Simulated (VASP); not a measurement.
# BiB5 (P6/mmm) in VASP: further runs

Runs on BiB5. Level: PBE. Tasks: single point, relaxation of cell and atoms.

Program: VASP 6.6.1. These are calculated values, not measurements. Logs are shortened: lines on timing, memory, paths and dates and some standing lists are left out, and cuts for length are marked.

**1. The cell of the first run**

The structure is hexagonal, space group P6/mmm (No. 191). The conventional cell has a = 4.806 Å, b = 4.806 Å, c = 2.960 Å, α = 90.00°, β = 90.00°, γ = 120.00°. Around B (site symmetry -6m2) lie 6 B at 2.03 Å. Around B (site symmetry mmm) lie 4 B at 2.03 Å. Bi (site symmetry 6/mmm) is surrounded by 18 B at 2.77 to 2.82 Å and 2 Bi at 2.96 Å.

The cell was built by a generator and needn't be a form met in nature.

**2. Single point, PBE (species swapped into the SrPd5 type (P6/mmm, No. 191))**

Input file INCAR:

```
ALGO = Fast ; EDIFF = 1E-7
ENCUT = 520 ; GGA = PE
ISIF = 2 ; ISMEAR = 0
LASPH = True ; LCHARG = True
LELF = True ; LREAL = False
LVHAR = True ; LWAVE = False
NBANDS = 24 ; NELM = 80
PREC = Accurate ; SIGMA = 0.1
```

Input file KPOINTS:

```
k-points
0
Gamma
  9 9 12
```

Input file POSCAR:

```
BiB5
1.0
    4.8062935312      0.0000000000      0.0000000000
   -2.4031467656      4.1623722961      0.0000000000
    0.0000000000      0.0000000000      2.9599254073
B Bi
5 1
Direct
    0.6666666667      0.3333333333      0.0000000000
    0.5000000000      0.0000000000      0.5000000000
    0.5000000000      0.5000000000      0.5000000000
    0.0000000000      0.5000000000      0.5000000000
    0.3333333333      0.6666666667      0.0000000000
    0.0000000000      0.0000000000      0.0000000000
```

Potentials or basis: VASP PAW PBE potentials, release 64 (B, Bi_d).

The run is started by

```sh
cat potpaw_PBE.64/B/POTCAR potpaw_PBE.64/Bi_d/POTCAR > POTCAR
mpirun -np 1 vasp_std > vasp.out
```

OUTCAR:

```text
EDIFF = 1E-7
   ENCUT = 520
   GGA = PE
   ISIF = 2
   ISMEAR = 0
   LASPH = True
   LREAL = False
   NELM = 80
   PREC = Accurate

 ion  position               nearest neighbor table
   1  0.667  0.333  0.000-   4 2.03   4 2.03   2 2.03   2 2.03   3 2.03   3 2.03   6 2.77   6 2.77
                             6 2.77
   2  0.500  0.000  0.500-   1 2.03   5 2.03   1 2.03   5 2.03   6 2.82   6 2.82   6 2.82   6 2.82

   3  0.500  0.500  0.500-   1 2.03   5 2.03   1 2.03   5 2.03   6 2.82   6 2.82   6 2.82   6 2.82

   4  0.000  0.500  0.500-   1 2.03   5 2.03   1 2.03   5 2.03   6 2.82   6 2.82   6 2.82   6 2.82

   5  0.333  0.667  0.000-   4 2.03   4 2.03   2 2.03   2 2.03   3 2.03   3 2.03   6 2.77   6 2.77
                             6 2.77
   6  0.000  0.000  0.000-   1 2.77   5 2.77   1 2.77   5 2.77   1 2.77   5 2.77   2 2.82   2 2.82
                             2 2.82   2 2.82   3 2.82   4 2.82   4 2.82   4 2.82   3 2.82   4 2.82

  LATTYP: Found a hexagonal cell.
 ALAT       =     4.8062935312
 C/A-ratio  =     0.6158436617

  Lattice vectors:

 A1 = (   4.8062935312,   0.0000000000,   0.0000000000)
 A2 = (  -2.4031467656,   4.1623722961,   0.0000000000)
 A3 = (   0.0000000000,   0.0000000000,   2.9599254073)

Analysis of symmetry for initial positions (statically):
=====================================================================
 Subroutine PRICEL returns:
 Original cell was already a primitive cell.

 Routine SETGRP: Setting up the symmetry group for a
 hexagonal supercell.

 Subroutine GETGRP returns: Found 24 space group operations
 (whereof 24 operations were pure point group operations)
 out of a pool of 24 trial point group operations.

The static configuration has the point symmetry D_6h.

Analysis of symmetry for dynamics (positions and initial velocities):
=====================================================================
 Subroutine PRICEL returns:
 Original cell was already a primitive cell.

 Routine SETGRP: Setting up the symmetry group for a
 hexagonal supercell.

 Subroutine GETGRP returns: Found 24 space group operations
 (whereof 24 operations were pure point group operations)
 out of a pool of 24 trial point group operations.

The dynamic configuration has the point symmetry D_6h.

 Subroutine INISYM returns: Found 24 space group operations
 (whereof 24 operations are pure point group operations),
 and found     1 'primitive' translations
[... 105 lines left out ...]
   EDIFFG = 0.1E-05   stopping-criterion for IOM
   NSW    =      0    number of steps for IOM
   IBRION =     -1    ionic relax: 0-MD 1-quasi-New 2-CG
   NFREE  =      0    steps in history (QN), initial steepest desc. (CG)
   ISIF   =      2    stress and relaxation
   ISYM   =      2    0-nonsym 1-usesym 2-fastsym
   POTIM  = 0.5000    time-step for ionic-motion
   TEBEG  =    0.0;   TEEND  =   0.0 temperature during run
   PSTRESS=    0.0 pullay stress
   NELECT =      30.0000    total number of electrons
   NUPDOWN=      -1.0000    fix difference up-down
   EMIN   =  10.00;   EMAX   =-10.00  energy-range for DOS
   EFERMI =   0.00;   METHOD = LEGACY
   ISMEAR =     0;   SIGMA  =   0.10  broadening in eV -4-tet -1-fermi 0-gaus
   EFERMI_NEDOS =   21; number of points for ismear=-14 and -15
   IALGO  =     68    algorithm
   IMIX   =      4    mixing-type and parameters
     AMIX     =   0.40;   BMIX     =  1.00
     AMIX_MAG =   1.60;   BMIX_MAG =  1.00
  volume/ion in A,a.u.               =       9.87        66.60
  Fermi-wavevector in a.u.,A,eV,Ry     =   1.305082  2.466248 23.173987  1.703240
  Thomas-Fermi vector in A             =   2.435975
   LORBIT       =      0    0 simple, 1 ext, 2 COOP (PROOUT), +10 PAW based schemes
   GGA     = PE    functional components
   LHFCALC =     F    Hartree Fock is set to
   AEXX    =    0.0000 exact exchange contribution
   IVDW    =     0    specifies the selected vdW correction
   LEPSILON=     F    determine dielectric tensor
   LRPA    =     F    only Hartree local field effects (RPA)
 non-spin polarized calculation
 RMM-DIIS sequential band-by-band and
 Gauss-broadening in eV      SIGMA  =   0.10
  energy-cutoff  :      520.00
  volume of cell :       59.22
 maximum number of plane-waves:      1619
 NGX is ok and might be reduce to    36
   NGX = 17   NGY = 17   NGZ = 11

 number of electron      29.9999988 magnetization

 Free energy of the ion-electron system (eV)
  ---------------------------------------------------
  entropy T*S    EENTRO =        -0.00528927
  ext. energy  EPLUGINS =         0.00000000
  ---------------------------------------------------
  free energy    TOTEN  =       -28.32100455 eV

  energy without entropy =      -28.31571529  energy(sigma->0) =      -28.31835992

 E-fermi :   9.3832     XC(G=0): -12.0625

 val. band max:        9.3781559156   @ k =   0.3333   0.3333   0.0833
 cond. band min:       9.4545216766   @ k =   0.2222   0.1111   0.4167
 fundamental gap:      0.0763657609
 Fermi energy:         9.3831805309

 k-point     1 :       0.0000    0.0000    0.0000
  band No.  band energies     occupation
      1     -14.6900      2.00000
      2     -14.3040      2.00000
      3     -14.3040      2.00000
      4     -14.1532      2.00000
      5     -14.1532      2.00000
      6      -6.8518      2.00000
[... 637 lines left out ...]
     23      15.3354      0.00000
     24      16.6705      0.00000

 [... further k-points ...]

------------------------ aborting loop because EDIFF is reached ----------------------------------------

  FORCE on cell =-STRESS in cart. coord.  units (eV):
  Direction    XX          YY          ZZ          XY          YZ          ZX
  --------------------------------------------------------------------------------------
  -------------------------------------------------------------------------------------
  Total       -0.0054098     -0.0054098     -0.0090689      0.0000000      0.0000000      0.0000000
  in kB       -0.1463725     -0.1463725     -0.2453774      0.0000000      0.0000000      0.0000000
  external PRESSURE =      -0.1793742 kB  Pullay stress =       0.0000000 kB

 VOLUME and BASIS-vectors are now :
 -----------------------------------------------------------------------------
  energy-cutoff  :      520.00
  volume of cell :       59.22
      direct lattice vectors                 reciprocal lattice vectors
     4.806293531  0.000000000  0.000000000     0.208060534  0.120123805  0.000000000
    -2.403146766  4.162372296  0.000000000     0.000000000  0.240247611  0.000000000
     0.000000000  0.000000000  2.959925407     0.000000000  0.000000000  0.337846352

 POSITION                                       TOTAL-FORCE (eV/Angst)
 -----------------------------------------------------------------------------------
      2.40315      1.38746      0.00000         0.000000      0.000000      0.000000
      2.40315      0.00000      1.47996        -0.000000      0.000000      0.000000
      1.20157      2.08119      1.47996        -0.000000      0.000000      0.000000
     -1.20157      2.08119      1.47996        -0.000000      0.000000      0.000000
     -0.00000      2.77491      0.00000         0.000000      0.000000      0.000000
      0.00000      0.00000      0.00000        -0.000000      0.000000      0.000000
 -----------------------------------------------------------------------------------
    total drift:                               -0.000000     -0.000000      0.000000

  FREE ENERGIE OF THE ION-ELECTRON SYSTEM (eV)
  ---------------------------------------------------
  free  energy   TOTEN  =       -28.3210045512 eV

  energy  without entropy=      -28.3157152851  energy(sigma->0) =      -28.31835992
```

Wall time 2 min (1 thread of Intel Xeon Platinum 8488C (Sapphire Rapids), shared host); peak memory 0.23 GiB.

Results:

* Free energy: -28.3210 eV
* Pressure: 0.0 GPa
* Band gap on the k mesh: none (metal or under the smearing width)

Caveat: spin-orbit coupling is left out, which moves the levels of the heavy elements.

**3. Relaxation of cell and atoms, PBE (species swapped into the SrPd5 type (P6/mmm, No. 191))**

Input file INCAR:

```
SYSTEM = BiB5
PREC     = Accurate       ! precision mode
ENCUT    = 600            ! plane-wave cutoff, eV
EDIFF    = 1E-6           ! SCF threshold, eV
ISMEAR   = 0              ! smearing method
SIGMA    = 0.1            ! smearing width, eV
LREAL    = .FALSE.        ! projectors in reciprocal space
LASPH    = .TRUE.         ! aspherical terms in the spheres
NELM     = 100            ! most SCF steps
ALGO     = Normal         ! electronic algorithm
ISIF     = 3              ! what is computed and relaxed
LWAVE    = .FALSE.        ! write WAVECAR
LCHARG   = .FALSE.        ! write CHGCAR
GGA      = PE             ! functional
IBRION   = 2              ! ionic algorithm
NSW      = 100            ! ionic steps
EDIFFG   = -0.01          ! ionic threshold
```

Input file KPOINTS:

```
regular mesh
0
G
  9 9 12
  0 0 0
```

POSCAR: that of step 2 with these lines changed.

```diff
@@ -2,5 +2,5 @@
 1.0
-    4.8062935312      0.0000000000      0.0000000000
-   -2.4031467656      4.1623722961      0.0000000000
-    0.0000000000      0.0000000000      2.9599254073
+    4.7951835048      0.0000000000      0.0000000000
+   -2.3975917524      4.1527507309      0.0000000000
+    0.0000000000      0.0000000000      2.9780236788
 B Bi
```

Potentials or basis: VASP PAW PBE potentials, release 64 (B, Bi_d).

The run is started by

```sh
cat potpaw_PBE.64/B/POTCAR potpaw_PBE.64/Bi_d/POTCAR > POTCAR
mpirun -np 1 vasp_std > vasp.out
```

OUTCAR:

```text
SYSTEM = BiB5
   PREC = Accurate
   ENCUT = 600
   EDIFF = 1E-6
   ISMEAR = 0
   LREAL = .FALSE.
   LASPH = .TRUE.
   NELM = 100
   ISIF = 3
   GGA = PE
   IBRION = 2
   NSW = 100
   EDIFFG = -0.01

 ion  position               nearest neighbor table
   1  0.667  0.333  0.000-   2 2.03   2 2.03   4 2.03   4 2.03   3 2.03   3 2.03   6 2.77   6 2.77
                             6 2.77
   2  0.500  0.000  0.500-   1 2.03   5 2.03   1 2.03   5 2.03   6 2.82   6 2.82   6 2.82   6 2.82

   3  0.500  0.500  0.500-   1 2.03   5 2.03   1 2.03   5 2.03   6 2.82   6 2.82   6 2.82   6 2.82

   4  0.000  0.500  0.500-   1 2.03   5 2.03   1 2.03   5 2.03   6 2.82   6 2.82   6 2.82   6 2.82

   5  0.333  0.667  0.000-   2 2.03   2 2.03   4 2.03   4 2.03   3 2.03   3 2.03   6 2.77   6 2.77
                             6 2.77
   6  0.000  0.000  0.000-   1 2.77   5 2.77   5 2.77   1 2.77   1 2.77   5 2.77   3 2.82   4 2.82
                             4 2.82   4 2.82   4 2.82   3 2.82   3 2.82   3 2.82   2 2.82   2 2.82

  LATTYP: Found a hexagonal cell.
 ALAT       =     4.7951835048
 C/A-ratio  =     0.6210447787

  Lattice vectors:

 A1 = (   4.7951835048,   0.0000000000,   0.0000000000)
 A2 = (  -2.3975917524,   4.1527507309,   0.0000000000)
 A3 = (   0.0000000000,   0.0000000000,   2.9780236788)

Analysis of symmetry for initial positions (statically):
[... 192 lines left out ...]
  Total        0.3528589      0.3528589     -1.2515790      0.0000000      0.0000000      0.0000000
  in kB        9.5332820      9.5332820    -33.8142396      0.0000000      0.0000000      0.0000000
  external PRESSURE =      -4.9158919 kB  Pullay stress =       0.0000000 kB
[... 147 lines left out ...]
--------------------------------------- Ionic step        5  -------------------------------------------

 number of electron      29.9999998 magnetization

 Free energy of the ion-electron system (eV)
  ---------------------------------------------------
  entropy T*S    EENTRO =        -0.00528764
  ext. energy  EPLUGINS =         0.00000000
  ---------------------------------------------------
  free energy    TOTEN  =       -28.32449294 eV

  energy without entropy =      -28.31920530  energy(sigma->0) =      -28.32184912

 E-fermi :   9.3802     XC(G=0): -12.0617

 val. band max:        9.3756992130   @ k =   0.3333   0.3333   0.0833
 cond. band min:       9.4517893640   @ k =   0.2222   0.1111   0.4167
 fundamental gap:      0.0760901509
 Fermi energy:         9.3801735552

 k-point     1 :       0.0000    0.0000    0.0000
  band No.  band energies     occupation
      1     -14.6915      2.00000
      2     -14.3059      2.00000
      3     -14.3059      2.00000
      4     -14.1552      2.00000
      5     -14.1552      2.00000
      6      -6.8524      2.00000
[... 505 lines left out ...]
      6      -4.9242      2.00000
[... 11 lines left out ...]
     18      11.9771      0.00000
     19      13.6145      0.00000

 [... further k-points ...]

------------------------ aborting loop because EDIFF is reached ----------------------------------------

  FORCE on cell =-STRESS in cart. coord.  units (eV):
  Direction    XX          YY          ZZ          XY          YZ          ZX
  --------------------------------------------------------------------------------------
  -------------------------------------------------------------------------------------
  Total       -0.0135483     -0.0135483     -0.0302236      0.0000000     -0.0000000      0.0000000
  in kB       -0.3665027     -0.3665027     -0.8175933      0.0000000     -0.0000000      0.0000000
  external PRESSURE =      -0.5168662 kB  Pullay stress =       0.0000000 kB
[... 21 lines left out ...]
  FREE ENERGIE OF THE ION-ELECTRON SYSTEM (eV)
  ---------------------------------------------------
  free  energy   TOTEN  =       -28.3244929372 eV

  energy  without entropy=      -28.3192052963  energy(sigma->0) =      -28.32184912

 reached required accuracy - stopping structural energy minimisation
```

Wall time 3.7 min (1 thread of Intel Xeon Platinum 8488C (Sapphire Rapids), shared host); peak memory 0.26 GiB.

Results:

- Free energy: -28.3245 eV
- Relaxed volume: 9.87 Å³/atom
- Relaxed cell: a = 4.807 Å, b = 4.807 Å, c = 2.960 Å, α = 90.00°, β = 90.00°, γ = 120.00°
- Space group after relaxing (to 0.05 Å): P6/mmm (No. 191)
- Energy gained by relaxing: 0.8 meV/atom
- Ionic steps: 5
- Pressure after relaxing: -0.1 GPa

Step by step:
```tsv
step	energy change (eV)	largest force (eV/Å)	pressure (GPa)	volume (Å³)
1	0.0000	0.0000	-0.49	59.30
2	-0.0031	0.0000	0.60	59.04
3	-0.0046	0.0000	0.20	59.14
4	-0.0046	0.0000	0.18	59.14
5	-0.0047	0.0000	-0.05	59.23
```

Final structure:
```
CELL_PARAMETERS angstrom
4.80652 0.00000 0.00000
-2.40326 4.16257 0.00000
0.00000 0.00000 2.96024
ATOMIC_POSITIONS crystal
B 0.66667 0.33333 0.00000
B 0.50000 0.00000 0.50000
B 0.50000 0.50000 0.50000
B 0.00000 0.50000 0.50000
B 0.33333 0.66667 0.00000
Bi 0.00000 0.00000 0.00000
```

Levels at points of the mesh, in eV from the Fermi level:
| k point | band 13 | band 14 | band 15 | band 16 | band 17 | band 18 |
| --- | --- | --- | --- | --- | --- | --- |
| (0.00, 0.00, 0.00) | -3.27 | 2.65 | 3.03 | 3.30 | 3.30 | 3.31 |
| (0.00, 0.00, 0.50) | -3.48 | -3.14 | -3.14 | -2.54 | -2.54 | -2.53 |

Caveat: the bands computed are all filled at some k points, so no gap is given; spin-orbit coupling is left out, which moves the levels of the heavy elements.

[end of part 1 of 2]

The «fundamental gap» in VASP's log is the distance between the sampled levels on either side of the Fermi energy, which even a metal has on a finite mesh.

A second look at the settings:

There is a warning in the output of one of the VASP runs behind these results (BiB5, PBE, 9×9×12 mesh):

```
Your highest band is occupied at some k-points! Unless you are
performing a calculation for an insulator or semiconductor, without
unoccupied bands, you have included TOO FEW BANDS!! Please increase
the parameter NBANDS in file INCAR to ensure that the highest band
is unoccupied at all k-points. It is always recommended to include
a few unoccupied bands to accelerate the convergence of
molecular-dynamics runs (even for insulators or semiconductors),
since the presence of unoccupied bands improves wavefunction
prediction and helps to suppress 'band-crossings'.
```

With 19 bands the highest one wasn't always empty. A run without an empty band can't tell whether further states should be occupied, and if they should, its results are off.

The run was repeated with this line in the INCAR, and nothing else changed:

```
NBANDS = 27
```

The warning no longer appears.

|  | first run | second run |
| --- | --- | --- |
| energy per atom, σ → 0 (eV) | -4.7203 | -4.7203 |
| relaxed volume per atom (Å³) | 9.87 | 9.87 |
| relaxed length of the first cell vector (Å) | 4.807 | 4.807 |
| relaxed length of the third cell vector (Å) | 2.960 | 2.960 |

Here the values hardly move, which could only be known by checking.

Both runs used VASP 6.6.1, the later one in a build with local bug fixes. The second took 206 s on one core of an Intel Xeon 6975P-C, on a shared host.
